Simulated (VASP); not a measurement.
# Tl2CuAgTe4: formation energy of a point defect, part 4 of 4

Wanted: what a point defect costs in Tl2CuAgTe4 and how the lattice relaxes round it. The cell takes the structure of TlAgTe2 from the COD database, with elements swapped. The cell is invented: it takes the structure of COD entry 1509558, TlAgTe2 (space group 119 there), with some of its atoms replaced by other elements, volume scaled by an estimate. It may not be a known or stable phase.

VASP 6.6.1, plane waves and PAW; the level of theory is named at each step.

So far. Step 4 (Reference Li): The run ended after 5 ionic steps, 0.002 eV below its first step, once forces and stress met EDIFFG = -0.02. Step 4 (Reference Li): Energy at zero smearing: -1.90206 eV.

**6. Going on with the relaxation**

Level of this step: PBE, no spin polarisation; plane waves and PAW (Tl, Te, Ag, Cu, Li) (VASP).

The relaxation goes on from where it stopped.

INCAR

```
SYSTEM = LiTl18Cu9Ag9Te36
PREC = Normal
ENCUT = 300
EDIFF = 1E-05
NELM = 120
ISMEAR = 1
SIGMA = 0.2
LREAL = Auto
ALGO = Fast
GGA = PE
LORBIT = 11
LWAVE = .FALSE.
LCHARG = .TRUE.
IBRION = 1
NSW = 50
ISIF = 2
EDIFFG = -0.03
POTIM = 0.3
MAXMIX = 40
ISYM = 2
```

POSCAR

```
LiTl18Cu9Ag9Te36
1.0
   10.9791211833      0.0000000000      0.0000000000
    0.0000000000     10.9791211833      0.0000000000
    0.0000000000      0.0000000000     17.3597428588
Tl Te Ag Cu Li
18 36 9 9 1
Direct
    0.0013145972      0.1666666700      0.2808616016
    0.0177404850      0.5149280611      0.2431550902
    0.0177404850      0.8184052689      0.2431550902
    0.3320187328      0.1666666700      0.2808616016
    0.3155928450      0.5149280611      0.2431550902
    0.3155928450      0.8184052689      0.2431550902
    0.6666666700      0.1666666700      0.2174928236
    0.6666666700      0.5092659529      0.1946718235
    0.6666666700      0.8240673771      0.1946718235
    0.1666666700      0.0013145972      0.7191383984
    0.1666666700      0.3320187328      0.7191383984
    0.1666666700      0.6666666700      0.7825071764
    0.5149280611      0.0177404850      0.7568449098
    0.5149280611      0.3155928450      0.7568449098
    0.5092659529      0.6666666700      0.8053281765
    0.8184052689      0.0177404850      0.7568449098
    0.8184052689      0.3155928450      0.7568449098
    0.8240673771      0.6666666700      0.8053281765
    0.9474190022      0.1666666700      0.5972474319
    0.9446156813      0.5104838394      0.6356262572
    0.9446156813      0.8228494906      0.6356262572
    0.3859143278      0.1666666700      0.5972474319
    0.3887176487      0.5104838394      0.6356262572
    0.3887176487      0.8228494906      0.6356262572
    0.6666666700      0.1666666700      0.5878068669
    0.6666666700      0.5086966849      0.6323130324
    0.6666666700      0.8246366451      0.6323130324
    0.1666666700      0.0053198333      0.1080101665
    0.1666666700      0.3280134967      0.1080101665
    0.1666666700      0.6666666700      0.0774586172
    0.4449451741      0.0042091881      0.1132943078
    0.4449451741      0.3291241419      0.1132943078
    0.4458527737      0.6666666700      0.0847435389
    0.8883881559      0.0042091881      0.1132943078
    0.8883881559      0.3291241419      0.1132943078
    0.8874805563      0.6666666700      0.0847435389
    0.0053198333      0.1666666700      0.8919898335
    0.0042091881      0.4449451741      0.8867056922
    0.0042091881      0.8883881559      0.8867056922
    0.3280134967      0.1666666700      0.8919898335
    0.3291241419      0.4449451741      0.8867056922
    0.3291241419      0.8883881559      0.8867056922
    0.6666666700      0.1666666700      0.9225413828
    0.6666666700      0.4458527737      0.9152564611
    0.6666666700      0.8874805563      0.9152564611
    0.1666666700      0.9474190022      0.4027525681
    0.1666666700      0.3859143278      0.4027525681
    0.1666666700      0.6666666700      0.4121931331
    0.5104838394      0.9446156813      0.3643737428
    0.5104838394      0.3887176487      0.3643737428
    0.5086966849      0.6666666700      0.3676869676
    0.8228494906      0.9446156813      0.3643737428
    0.8228494906      0.3887176487      0.3643737428
    0.8246366451      0.6666666700      0.3676869676
    0.9622202926      0.9622202926      0.5000000000
    0.9622202926      0.3711130374      0.5000000000
    0.9603871079      0.6666666700      0.5058121332
    0.3711130374      0.9622202926      0.5000000000
    0.3711130374      0.3711130374      0.5000000000
    0.3729462221      0.6666666700      0.5058121332
    0.6666666700      0.9603871079      0.4941878668
    0.6666666700      0.3729462221      0.4941878668
    0.6666666700      0.6666666700      0.5000000000
    0.1666666700      0.1666666700      0.0000000000
    0.1666666700      0.4780268640      0.9916852849
    0.1666666700      0.8553064660      0.9916852849
    0.4780268640      0.1666666700      0.0083147151
    0.4795238129      0.4795238129      0.0000000000
    0.4795238129      0.8538095171      0.0000000000
    0.8553064660      0.1666666700      0.0083147151
    0.8538095171      0.4795238129      0.0000000000
    0.8538095171      0.8538095171      0.0000000000
    0.1666666700      0.1666666700      0.5000000000
```

KPOINTS

```
Automatic mesh
0
Monkhorst-Pack
3 3 2
0 0 0
```

PAW data sets: Tl, Te, Ag, Cu and Li (PBE family, release 64).

Started as:

```bash
$ export OMP_NUM_THREADS=8
$ mpirun -np 1 vasp_std
```

Output:

```text
[... set-up lines as in an earlier step ...]
 entering main loop
       N       E                     dE             d eps       ncg     rms          rms(c)
DAV:   1     0.304034249889E+04    0.30403E+04   -0.11610E+05  1686   0.929E+02
DAV:   2     0.183577104473E+03   -0.28568E+04   -0.26694E+04  1962   0.248E+02
DAV:   3    -0.208117243506E+03   -0.39169E+03   -0.37342E+03  2284   0.113E+02
DAV:   4    -0.231668145946E+03   -0.23551E+02   -0.23072E+02  2652   0.328E+01
[...]
RMM:  18    -0.220898731690E+03    0.64194E-04   -0.44313E-04  1629   0.725E-02    0.854E-03
RMM:  19    -0.220898756042E+03   -0.24352E-04   -0.25950E-04  1577   0.150E-02    0.126E-02
RMM:  20    -0.220898761268E+03   -0.52264E-05   -0.35252E-05  1151   0.966E-03
   1 F= -.22089876E+03 E0= -.22092034E+03  d E =-.220899E+03
[... from here on, the cycles between the ionic steps are left out ...]
   2 F= -.22090055E+03 E0= -.22092215E+03  d E =-.178890E-02
   5 F= -.22090908E+03 E0= -.22093091E+03  d E =-.177963E-02
   9 F= -.22091633E+03 E0= -.22093848E+03  d E =-.416306E-03
  13 F= -.22091903E+03 E0= -.22094129E+03  d E =-.124456E-03
  17 F= -.22092231E+03 E0= -.22094474E+03  d E =-.427721E-03
  21 F= -.22092581E+03 E0= -.22094849E+03  d E =-.478765E-03
  25 F= -.22092699E+03 E0= -.22094972E+03  d E =-.856767E-04
  29 F= -.22092491E+03 E0= -.22094762E+03  d E =0.307264E-03
  33 F= -.22092801E+03 E0= -.22095077E+03  d E =0.229880E-03
  37 F= -.22092661E+03 E0= -.22094939E+03  d E =0.888211E-03
  41 F= -.22092914E+03 E0= -.22095193E+03  d E =-.745957E-04
  45 F= -.22092920E+03 E0= -.22095199E+03  d E =0.106536E-03
  49 F= -.22093046E+03 E0= -.22095326E+03  d E =-.837776E-04
  50 F= -.22093139E+03 E0= -.22095421E+03  d E =-.929735E-03
 BRION: g(F)=  0.165E-03 g(S)=  0.000E+00 retain N=  2 mean eig= 2.82
 eig:   2.101  3.535
```

Elapsed: 10 min, on 1 × NVIDIA H100 80GB HBM3, 81559 MiB with 1 MPI rank of AMD EPYC 7R13 (Zen 3), shared host; peak memory 2.2 GiB.

Parts of OUTCAR (step 6):

```text
 k-point     1 :       0.0000    0.0000    0.2500
  band No.  band energies     occupation
    ...
    228       4.9118      2.00181
    229       5.1364      2.06122
    230       5.1364      2.06122
    231       5.2779      1.93549
    232       5.2779      1.93549
    233       5.7470     -0.04405
    234       5.7993     -0.02284
    235       5.9694     -0.00076
    236       5.9792     -0.00060
    237       6.1659     -0.00000
    ...

  Total       28.0394251     28.0394251     14.0748409      0.0000000     -0.0000000     -0.0000000
  in kB       21.4684773     21.4684773     10.7764478      0.0000000     -0.0000000     -0.0000000
  external PRESSURE =      17.9044675 kB  Pullay stress =       0.0000000 kB

 POSITION                                       TOTAL-FORCE (eV/Angst)
 -----------------------------------------------------------------------------------
      0.03475      1.82985      4.92086         0.002261      0.000000      0.006974
      0.19238      5.66280      4.20874        -0.001195      0.001560     -0.003275
      0.19238      8.97602      4.20874        -0.001195     -0.001560     -0.003275
      3.62495      1.82985      4.92086        -0.002261      0.000000      0.006974
      3.46732      5.66280      4.20874         0.001195      0.001560     -0.003275
      3.46732      8.97602      4.20874         0.001195     -0.001560     -0.003275
      7.31941      1.82985      3.90676        -0.000000      0.000000      0.034435
      7.31941      5.57732      3.33862        -0.000000     -0.000355     -0.009343
      7.31941      9.06151      3.33862        -0.000000      0.000355     -0.009343
      1.82985      0.03475     12.43888        -0.000000      0.002261     -0.006974
      1.82985      3.62495     12.43888        -0.000000     -0.002261     -0.006974
      1.82985      7.31941     13.45298        -0.000000      0.000000     -0.034435
      5.66280      0.19238     13.15100         0.001560     -0.001195      0.003275
      5.66280      3.46732     13.15100         0.001560      0.001195      0.003275
[...]
-----------------------------------------------------------------------------------
    total drift:                                0.000694      0.000694      0.000000

  FREE ENERGIE OF THE ION-ELECTRON SYSTEM (eV)
  ---------------------------------------------------
  free  energy   TOTEN  =      -220.9313890785 eV

  energy  without entropy=     -220.9998431928  energy(sigma->0) =     -220.95420712

[... 8 parts as in an earlier step ...]

[... 8 further parts left out ...]
[key lines of the parts left out:]
E-fermi :   5.4225
```

The relaxation used up its NSW steps before the forces met EDIFFG.

**7. Outcome**

```json
{"result": "none"}
```

The session ends without its result: «relax the defect» used up its steps.

**Going back to the unfinished relaxation**

The relaxation in step 6 stopped after 50 ionic steps without meeting its force threshold of 0.03 eV/Å, because NSW = 50 allowed no more. The sign is a missing line: its log doesn't end with «reached required accuracy». So its last structure isn't yet a minimum, and its CONTCAR becomes the POSCAR of a further run.

The new tries, beside the failed run:

| run | outcome | wall time |
| --- | --- | --- |
| first run | not converged after 50 ionic steps | 10 min |
| a restart from CONTCAR | converged after 6 ionic steps | 3 min |

The first run was on 1 × NVIDIA H100 80GB HBM3 with 1 MPI rank × 8 threads of AMD EPYC 7R13 (Zen 3), shared host. The rerun used another build of VASP 6.6.1, on 32 MPI ranks of AMD EPYC (Zen 4) in a virtual machine, shared host. The input that worked differs from the first in these lines:

```diff
-NSW = 50
+NSW = 200
```

VASP rounds the bands to 288 for these ranks. Started by `mpirun -np 32 vasp_std`, it ends with:

```text
RMM:   2    -0.220932903988E+03   -0.11429E-03   -0.90686E-04  1775   0.853E-02    0.952E-02
RMM:   3    -0.220932945964E+03   -0.41976E-04   -0.40888E-04  1999   0.424E-02    0.998E-02
RMM:   4    -0.220932954782E+03   -0.88185E-05   -0.43935E-05  1211   0.188E-02
   6 F= -.22093295E+03 E0= -.22095588E+03  d E =-.584553E-03
 BRION: g(F)=  0.835E-04 g(S)=  0.000E+00 retain N=  2 mean eig= 4.23
 eig:   0.924  7.545
 reached required accuracy - stopping structural energy minimisation
```

Among its results: energy -220.9559 eV; no gap; pressure 1.72 GPa. The further steps changed the free energy by -1.6 meV for the cell. Wherever the unfinished run's energy is used above, it is off by that much.

[Lines on the potential files, build, host, timing and source positions are cut from VASP's logs without a mark.]

[Logs are printed without paths, hosts, clocks, repeated set-up lines and the standing remarks that a program may print on its own settings, such as how far it seeks lower states.]

[Hosts, paths, dates, database ids (printed as entryN), source tags and the programs' standing remarks are cut or masked in the printed files.]

[In band tables of VASP the shares of atoms and orbitals are scaled to a sum of 1 inside the atoms' spheres.]

[Runs that stopped without an error message from VASP are left out.]
